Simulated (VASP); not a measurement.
# BaB3 (Pm-3m) in VASP: notebook

Runs on BaB3. Level: PBE. Tasks: single point, relaxation of cell and atoms.

All numbers are computed with VASP 6.6.1; they aren't measurements. Logs are shortened: lines on timing, memory, paths and dates and some standing lists are left out, and cuts for length are marked.

### Step 1. The cell of the first run

It takes space group Pm-3m (No. 221, cubic). Conventional cell: a = 3.821 Å, b = 3.821 Å, c = 3.821 Å, α = 90.00°, β = 90.00°, γ = 90.00°. Within 3.6 Å of Ba (site symmetry m-3m) lie 12 B at 2.70 Å. Within 3.6 Å of B (site symmetry 4/mmm) lie 4 Ba at 2.70 Å and 8 B at 2.70 Å.

### Step 2. Single point, PBE

The input, INCAR:

```
ALGO = Normal ; EDIFF = 1E-6
ENCUT = 500 ; GGA = PE
GGA_COMPAT = F ; ISIF = 2
ISMEAR = 0 ; LASPH = T
LCHARG = F ; LREAL = F
LWAVE = F ; NBANDS = 18
NELM = 120 ; PREC = Accurate
SIGMA = 0.1
```

The input, KPOINTS:

```
k-points
0
Gamma
  6 6 6
```

The input, POSCAR:

```
BaB3
1.0
    3.8210881057      0.0000000000      0.0000000000
    0.0000000000      3.8210881057      0.0000000000
    0.0000000000      0.0000000000      3.8210881057
Ba B
1 3
Direct
    0.0000000000      0.0000000000      0.0000000000
    0.0000000000      0.5000000000      0.5000000000
    0.5000000000      0.0000000000      0.5000000000
    0.5000000000      0.5000000000      0.0000000000
```

Potentials or basis: VASP PAW PBE potentials, release 64 (Ba_sv, B).

Started as:

```
cat potpaw_PBE.64/Ba_sv/POTCAR potpaw_PBE.64/B/POTCAR > POTCAR
mpirun -np 1 vasp_std > vasp.out
```

OUTCAR:

```text
EDIFF = 1E-6
   ENCUT = 500
   GGA = PE
   ISIF = 2
   ISMEAR = 0
   LASPH = T
   LREAL = F
   NELM = 120
   PREC = Accurate

 ion  position               nearest neighbor table
   1  0.000  0.000  0.000-   2 2.70   3 2.70   4 2.70   2 2.70   3 2.70   2 2.70   4 2.70   2 2.70
                             3 2.70   4 2.70   3 2.70   4 2.70
   2  0.000  0.500  0.500-   1 2.70   1 2.70   1 2.70   1 2.70
   3  0.500  0.000  0.500-   1 2.70   1 2.70   1 2.70   1 2.70
   4  0.500  0.500  0.000-   1 2.70   1 2.70   1 2.70   1 2.70

  LATTYP: Found a simple cubic cell.
 ALAT       =     3.8210881057

  Lattice vectors:

 A1 = (   3.8210881057,   0.0000000000,   0.0000000000)
 A2 = (   0.0000000000,   3.8210881057,   0.0000000000)
 A3 = (   0.0000000000,   0.0000000000,   3.8210881057)

Analysis of symmetry for initial positions (statically):
=====================================================================
 Subroutine PRICEL returns:
 Original cell was already a primitive cell.

 Routine SETGRP: Setting up the symmetry group for a
 simple cubic supercell.

 Subroutine GETGRP returns: Found 48 space group operations
 (whereof 48 operations were pure point group operations)
 out of a pool of 48 trial point group operations.

The static configuration has the point symmetry O_h .

Analysis of symmetry for dynamics (positions and initial velocities):
=====================================================================
 Subroutine PRICEL returns:
 Original cell was already a primitive cell.

 Routine SETGRP: Setting up the symmetry group for a
 simple cubic supercell.

 Subroutine GETGRP returns: Found 48 space group operations
 (whereof 48 operations were pure point group operations)
 out of a pool of 48 trial point group operations.

The dynamic configuration has the point symmetry O_h .

 Subroutine INISYM returns: Found 48 space group operations
 (whereof 48 operations are pure point group operations),
 and found     1 'primitive' translations

----------------------------------------------------------------------------------------

                                     Primitive cell

  volume of cell :      55.7906

  direct lattice vectors                    reciprocal lattice vectors
     3.821088106  0.000000000  0.000000000     0.261705559  0.000000000  0.000000000
     0.000000000  3.821088106  0.000000000     0.000000000  0.261705559  0.000000000
     0.000000000  0.000000000  3.821088106     0.000000000  0.000000000  0.261705559

  length of vectors
     3.821088106  3.821088106  3.821088106     0.261705559  0.261705559  0.261705559

  position of ions in fractional coordinates (direct lattice)
     0.000000000  0.000000000  0.000000000
     0.000000000  0.500000000  0.500000000
     0.500000000  0.000000000  0.500000000
     0.500000000  0.500000000  0.000000000

  ion indices of the primitive-cell ions
   primitive index   ion index
                 1           1
                 2           2
                 3           3
                 4           4

----------------------------------------------------------------------------------------

 KPOINTS: k-points

Automatic generation of k-mesh.
 Grid dimensions read from file:
 generate k-points for:    6    6    6

 Generating k-lattice:

  Cartesian coordinates                     Fractional coordinates (reciprocal lattice)
     0.043617593  0.000000000  0.000000000     0.166666667  0.000000000  0.000000000
     0.000000000  0.043617593  0.000000000     0.000000000  0.166666667  0.000000000
     0.000000000  0.000000000  0.043617593     0.000000000  0.000000000  0.166666667

  Length of vectors
     0.043617593  0.043617593  0.043617593

  Shift w.r.t. Gamma in fractional coordinates (k-lattice)
     0.000000000  0.000000000  0.000000000

 Subroutine IBZKPT returns following result:
 ===========================================

 Found     20 irreducible k-points:

 Following reciprocal coordinates:
            Coordinates               Weight
  0.000000  0.000000  0.000000      1.000000
  0.166667  0.000000  0.000000      6.000000
  0.333333  0.000000  0.000000      6.000000
  0.500000  0.000000  0.000000      3.000000
  0.166667  0.166667  0.000000     12.000000
  0.333333  0.166667  0.000000     24.000000
[... 12 lines left out ...]
  0.500000  0.500000  0.333333      6.000000
  0.500000  0.500000  0.500000      1.000000
   k-points           NKPTS =     20   k-points in BZ     NKDIM =     20   number of bands    NBANDS=     18
   number of dos      NEDOS =    301   number of ions     NIONS =      4
   total plane-waves  NPLWV =  21952
   dimension x,y,z NGX =    28 NGY =   28 NGZ =   28
   dimension x,y,z NGXF=    56 NGYF=   56 NGZF=   56
   ions per type =               1   3
   NGX,Y,Z   is equivalent  to a cutoff of  12.18, 12.18, 12.18 a.u.
   NGXF,Y,Z  is equivalent  to a cutoff of  24.36, 24.36, 24.36 a.u.
 SYSTEM =  unknown system
   PREC   = accura    normal or accurate (medium, high low for compatibility)
   ISTART =      0    job   : 0-new  1-cont  2-samecut
   ICHARG =      2    charge: 1-file 2-atom 10-const
   ISPIN  =      1    spin polarized calculation?
   LNONCOLLINEAR =      F non collinear calculations
   LSORBIT =      F    spin-orbit coupling
   LASPH  =      T    aspherical Exc in radial PAW
   ENCUT  =  500.0 eV  36.75 Ry    6.06 a.u.   6.97  6.97  6.97*2*pi/ulx,y,z
   NELM   =    120;   NELMIN=  2; NELMDL= -5     # of ELM steps
   EDIFF  = 0.1E-05   stopping-criterion for ELM
   LREAL  =      F    real-space projection
   EDIFFG = 0.1E-04   stopping-criterion for IOM
   NSW    =      0    number of steps for IOM
   IBRION =     -1    ionic relax: 0-MD 1-quasi-New 2-CG
   NFREE  =      0    steps in history (QN), initial steepest desc. (CG)
   ISIF   =      2    stress and relaxation
   ISYM   =      2    0-nonsym 1-usesym 2-fastsym
   POTIM  = 0.5000    time-step for ionic-motion
   TEBEG  =    0.0;   TEEND  =   0.0 temperature during run
   PSTRESS=    0.0 pullay stress
   NELECT =      19.0000    total number of electrons
   NUPDOWN=      -1.0000    fix difference up-down
   EMIN   =  10.00;   EMAX   =-10.00  energy-range for DOS
   EFERMI =   0.00;   METHOD = LEGACY
   ISMEAR =     0;   SIGMA  =   0.10  broadening in eV -4-tet -1-fermi 0-gaus
   EFERMI_NEDOS =   21; number of points for ismear=-14 and -15
   IALGO  =     38    algorithm
   IMIX   =      4    mixing-type and parameters
     AMIX     =   0.40;   BMIX     =  1.00
     AMIX_MAG =   1.60;   BMIX_MAG =  1.00
  volume/ion in A,a.u.               =      13.95        94.12
  Fermi-wavevector in a.u.,A,eV,Ry     =   1.143244  2.160418 17.782912  1.307007
  Thomas-Fermi vector in A             =   2.279940
   LORBIT       =      0    0 simple, 1 ext, 2 COOP (PROOUT), +10 PAW based schemes
   GGA     = PE    functional components
   LHFCALC =     F    Hartree Fock is set to
   AEXX    =    0.0000 exact exchange contribution
   IVDW    =     0    specifies the selected vdW correction
   LEPSILON=     F    determine dielectric tensor
   LRPA    =     F    only Hartree local field effects (RPA)
 non-spin polarized calculation
 Gauss-broadening in eV      SIGMA  =   0.10
  energy-cutoff  :      500.00
  volume of cell :       55.79
 maximum number of plane-waves:      1452
 NGX is ok and might be reduce to    28

 number of electron      18.9999999 magnetization

 Free energy of the ion-electron system (eV)
  ---------------------------------------------------
  ext. energy  EPLUGINS =         0.00000000
  ---------------------------------------------------
  free energy    TOTEN  =       -12.17400915 eV

  energy without entropy =      -12.14833057  energy(sigma->0) =      -12.16116986

 E-fermi :   4.0262     XC(G=0): -10.8925

 val. band max:        3.9954874576   @ k =   0.3333   0.1667   0.1667
 cond. band min:       4.0316877440   @ k =   0.5000   0.1667   0.0000
 fundamental gap:      0.0362002864
 Fermi energy:         4.0262392344

 k-point     1 :       0.0000    0.0000    0.0000
  band No.  band energies     occupation
      1     -21.9125      2.00000
      2      -7.3034      2.00000
      3      -7.3034      2.00000
      4      -7.3034      2.00000
      5      -4.8488      2.00000
      6       0.3643      2.00000
[... 10 lines left out ...]
     17      10.3190      0.00000
     18      10.3190      0.00000

 k-point     2 :       0.1667    0.0000    0.0000
  band No.  band energies     occupation
      1     -21.8765      2.00000
      2      -8.0309      2.00000
      3      -7.2284      2.00000
      4      -7.2284      2.00000
      5      -4.1531      2.00000
      6       0.4177      2.00000
[... 10 lines left out ...]
     17      10.1817      0.00000
     18      10.8152      0.00000

 k-point     3 :       0.3333    0.0000    0.0000
  band No.  band energies     occupation
      1     -21.8028      2.00000
      2      -8.9902      2.00000
      3      -7.0690      2.00000
      4      -7.0690      2.00000
      5      -3.0676      2.00000
      6      -0.2101      2.00000
[... 10 lines left out ...]
     17      10.5410      0.00000
     18      11.7361      0.00000

 k-point     4 :       0.5000    0.0000    0.0000
  band No.  band energies     occupation
      1     -21.7650      2.00000
      2      -9.3673      2.00000
      3      -6.9839      2.00000
      4      -6.9839      2.00000
      5      -2.3336      2.00000
      6      -0.9428      2.00000
[... 10 lines left out ...]
     17      10.7566      0.00000
     18      12.6229      0.00000

 k-point     5 :       0.1667    0.1667    0.0000
  band No.  band energies     occupation
      1     -21.8410      2.00000
      2      -8.0739      2.00000
      3      -7.7537      2.00000
      4      -7.1555      2.00000
      5      -3.5344      2.00000
      6       0.3637      2.00000
[... 10 lines left out ...]
     17      10.8314      0.00000
     18      11.6551      0.00000

 k-point     6 :       0.3333    0.1667    0.0000
  band No.  band energies     occupation
      1     -21.7681      2.00000
      2      -8.8774      2.00000
      3      -7.6711      2.00000
      4      -7.0010      2.00000
      5      -2.5542      2.00000
      6      -0.5864      2.00000
[... 10 lines left out ...]
     17      12.1376      0.00000
     18      12.1573      0.00000

 k-point     7 :       0.5000    0.1667    0.0000
  band No.  band energies     occupation
      1     -21.7308      2.00000
      2      -9.2432      2.00000
      3      -7.5623      2.00000
      4      -6.9187      2.00000
      5      -1.6549      2.00000
      6      -1.5826      2.00000
[... 10 lines left out ...]
     17      12.3331      0.00000
     18      13.2094      0.00000

 k-point     8 :       0.3333    0.3333    0.0000
  band No.  band energies     occupation
      1     -21.6971      2.00000
      2      -8.6958      2.00000
      3      -8.4850      2.00000
      4      -6.8575      2.00000
      5      -2.4291      2.00000
      6      -0.8171      2.00000
[... 10 lines left out ...]
     17      12.1155      0.00000
     18      14.0777      0.00000
[... 145 lines left out ...]
     17      13.0849      0.00000
     18      13.9014      0.00000

 k-point    16 :       0.5000    0.5000    0.1667
  band No.  band energies     occupation
      1     -21.5918      2.00000
      2      -8.6933      2.00000
      3      -8.6933      2.00000
      4      -7.2037      2.00000
      5      -3.0902      2.00000
      6      -0.1125      2.00000
[... 10 lines left out ...]
     17      12.6905      0.00000
     18      14.4954      0.00000

 k-point    17 :       0.3333    0.3333    0.3333
  band No.  band energies     occupation
      1     -21.5944      2.00000
      2      -8.4057      2.00000
      3      -8.1732      2.00000
      4      -8.1732      2.00000
      5      -2.1335      2.00000
      6      -0.9671      2.00000
[... 10 lines left out ...]
     17      12.6732      0.00000
     18      12.6732      0.00000

 k-point    18 :       0.5000    0.3333    0.3333
  band No.  band energies     occupation
      1     -21.5592      2.00000
      2      -8.6076      2.00000
      3      -8.1889      2.00000
      4      -8.0542      2.00000
      5      -2.2780      2.00000
      6      -1.4363      2.00000
[... 10 lines left out ...]
     17      13.2457      0.00000
     18      13.4391      0.00000

 k-point    19 :       0.5000    0.5000    0.3333
  band No.  band energies     occupation
      1     -21.5243      2.00000
      2      -8.4695      2.00000
      3      -8.4695      2.00000
      4      -8.0037      2.00000
      5      -2.4587      2.00000
      6      -1.3728      2.00000
[... 10 lines left out ...]
     17      13.1349      0.00000
     18      13.9708      0.00000

 k-point    20 :       0.5000    0.5000    0.5000
  band No.  band energies     occupation
      1     -21.4897      2.00000
      2      -8.3443      2.00000
      3      -8.3443      2.00000
      4      -8.3443      2.00000
      5      -1.8802      2.00000
      6      -1.8802      2.00000
[... 10 lines left out ...]
     17      13.3429      0.00000
     18      13.3429      0.00000

------------------------ aborting loop because EDIFF is reached ----------------------------------------

  FORCE on cell =-STRESS in cart. coord.  units (eV):
  Direction    XX          YY          ZZ          XY          YZ          ZX
  --------------------------------------------------------------------------------------
  -------------------------------------------------------------------------------------
  Total        4.9777846      4.9777846      4.9777846      0.0000000     -0.0000000     -0.0000000
  in kB      142.9504492    142.9504492    142.9504492      0.0000000     -0.0000000     -0.0000000
  external PRESSURE =     142.9504492 kB  Pullay stress =       0.0000000 kB

 VOLUME and BASIS-vectors are now :
 -----------------------------------------------------------------------------
  energy-cutoff  :      500.00
  volume of cell :       55.79
      direct lattice vectors                 reciprocal lattice vectors
     3.821088106  0.000000000  0.000000000     0.261705559  0.000000000  0.000000000
     0.000000000  3.821088106  0.000000000     0.000000000  0.261705559  0.000000000
     0.000000000  0.000000000  3.821088106     0.000000000  0.000000000  0.261705559

 POSITION                                       TOTAL-FORCE (eV/Angst)
 -----------------------------------------------------------------------------------
      0.00000      0.00000      0.00000         0.000000      0.000000      0.000000
      0.00000      1.91054      1.91054         0.000000      0.000000      0.000000
      1.91054      0.00000      1.91054         0.000000      0.000000      0.000000
      1.91054      1.91054      0.00000         0.000000      0.000000      0.000000
 -----------------------------------------------------------------------------------
    total drift:                                0.000000      0.000000     -0.000000

  FREE ENERGIE OF THE ION-ELECTRON SYSTEM (eV)
  ---------------------------------------------------
  free  energy   TOTEN  =       -12.1740091461 eV

  energy  without entropy=      -12.1483305749  energy(sigma->0) =      -12.16116986
```

Run time: 18 s. Hardware: 1 thread of Intel Xeon (Emerald Rapids), shared host; peak memory 0.16 GiB.

What came out:

```
Free energy            : -12.1740 eV
Pressure               : 14.3 GPa
Band gap on the k mesh : zero (an odd number of electrons rules out a gap without spin polarisation)
```

Levels at points of the mesh, in eV from the Fermi level:
```csv
k point,band 8,band 9,band 10,band 11,band 12,band 13
"(0.00, 0.00, 0.00)",-0.32,-0.32,-0.32,2.41,2.41,2.41
"(0.50, 0.00, 0.00)",-2.00,-1.99,-1.45,2.13,2.13,3.10
"(0.50, 0.50, 0.00)",-2.99,-0.63,-0.63,1.18,1.34,3.16
"(0.50, 0.50, 0.50)",-4.08,1.18,1.18,1.18,5.53,5.53
```

Caveat: the cell stands under pressure; spin-orbit coupling is left out, which moves the levels of the heavy elements; an odd number of electrons without spin polarisation forces a metal; a magnetic or distorted state may lie lower.

### Step 3. Relaxation of cell and atoms, PBE

This run uses another cell than the first one, of 18.03 Å³/atom.

The input, INCAR:

```
SYSTEM = BaB3
PREC = Accurate ; ENCUT = 500
EDIFF = 1E-7 ; ISMEAR = 0
SIGMA = 0.1 ; LREAL = .FALSE.
LASPH = .TRUE. ; NELM = 120
ALGO = Normal ; ISIF = 3
LWAVE = .FALSE. ; LCHARG = .FALSE.
GGA = PE ; IBRION = 2
NSW = 90 ; EDIFFG = -0.04
GGA_COMPAT = .FALSE. ; NELMIN = 4
```

The input, KPOINTS:

```
regular mesh
0
G
  4 4 4
  0 0 0
```

The input, POSCAR:

```
BaB3
1.0
    4.1622559709      0.0000000000      0.0000000000
    0.0000000000      4.1622559709      0.0000000000
    0.0000000000      0.0000000000      4.1622559709
Ba B
1 3
Direct
    0.0000000000      0.0000000000      0.0000000000
    0.5000000000      0.0000000000      0.0000000000
    0.0000000000      0.5000000000      0.0000000000
    0.0000000000      0.0000000000      0.5000000000
```

Potentials or basis: VASP PAW PBE potentials, release 64 (Ba_sv, B).

Started as:

```
cat potpaw_PBE.64/Ba_sv/POTCAR potpaw_PBE.64/B/POTCAR > POTCAR
mpirun -np 1 vasp_std > vasp.out
```

It took 36 s on 1 thread of Intel Xeon 8481C, shared host; peak memory 0.17 GiB.

The run converged. Its results:

```yaml
Free_energy: -8.0567 eV
Relaxed_volume: 36.83 Å³/atom
Relaxed_cell: a = 5.281 Å, b = 5.281 Å, c = 5.281 Å, α = 90.00°, β = 90.00°, γ = 90.00°
Space_group_after_relaxing_to_0.1_Å: Pm-3m (No. 221)
Energy_gained_by_relaxing: 1360.9 meV/atom
Ionic_steps: 6
Pressure_after_relaxing: 0.1 GPa
```

The path:
```tsv
step	energy change (eV)	largest force (eV/Å)	pressure (GPa)	volume (Å³)
1	0.0000	0.0000	29.03	72.11
2	-4.7630	0.0000	7.71	111.86
3	-5.3029	0.0000	2.74	129.48
4	-5.3319	0.0000	-1.39	170.08
5	-5.4364	0.0000	-0.45	152.97
6	-5.4435	0.0000	0.08	147.31
```

Final structure:
```cif
data_structure
_symmetry_space_group_name_H-M 'P 1'
_symmetry_Int_Tables_number 1
_cell_length_a 5.2814
_cell_length_b 5.2814
_cell_length_c 5.2814
_cell_angle_alpha 90.000
_cell_angle_beta 90.000
_cell_angle_gamma 90.000
_cell_volume 147.31
loop_
_atom_site_label
_atom_site_type_symbol
_atom_site_fract_x
_atom_site_fract_y
_atom_site_fract_z
_atom_site_occupancy
Ba1 Ba 0.00000 0.00000 0.00000 1
B1 B 0.50000 0.00000 0.00000 1
B2 B 0.00000 0.50000 0.00000 1
B3 B 0.00000 0.00000 0.50000 1
```

Levels at points of the mesh, in eV from the Fermi level:
```csv
k point,band 6,band 7,band 8,band 9,band 10,band 11,band 12,band 13
"(0.00, 0.00, 0.00)",-5.47,-5.47,0.58,0.58,0.58,1.20,1.20,1.20
"(0.50, 0.00, 0.00)",-5.43,-4.14,-0.90,0.04,0.04,0.35,0.87,0.90
"(0.50, 0.50, 0.00)",-4.07,-4.07,-1.37,-0.98,-0.76,0.10,0.10,0.66
"(0.50, 0.50, 0.50)",-4.01,-4.01,-1.28,-1.28,-1.28,-0.97,-0.97,-0.59
```

Caveat: the k points lie up to 0.30 Å⁻¹ apart in the final cell; the volume moved by over 15 % at a fixed basis, so the end points are rough; the highest band isn't always empty, so the run may have too few bands; spin-orbit coupling is left out, which moves the levels of the heavy elements.

[end of part 1 of 2]

The gap in the log of VASP goes by the Fermi energy; the results here count the filled bands.

Follow-up:

There is a warning in the output of one of the VASP runs behind these results (BaB3, PBE, 4×4×4 mesh):

```
Your highest band is occupied at some k-points! Unless you are
performing a calculation for an insulator or semiconductor, without
unoccupied bands, you have included TOO FEW BANDS!! Please increase
the parameter NBANDS in file INCAR to ensure that the highest band
is unoccupied at all k-points. It is always recommended to include
a few unoccupied bands to accelerate the convergence of
molecular-dynamics runs (even for insulators or semiconductors),
since the presence of unoccupied bands improves wavefunction
prediction and helps to suppress 'band-crossings'.
```

With 13 bands the highest one wasn't always empty. A run without an empty band can't tell whether further states should be occupied, and if they should, its results are off.

The run was repeated with this line in the INCAR, and nothing else changed:

```
NBANDS = 19
```

The warning no longer appears.

|  | first run | second run |
| --- | --- | --- |
| energy per atom, σ → 0 (eV) | -2.0126 | -2.0126 |
| relaxed volume per atom (Å³) | 36.83 | 36.83 |
| relaxed length of the first cell vector (Å) | 5.281 | 5.282 |

Here the values hardly move, which could only be known by checking.

Both runs used VASP 6.6.1, the later one in a build with local bug fixes. The second took 59 s on one core of an Intel Xeon Platinum 8375C, on a shared host.
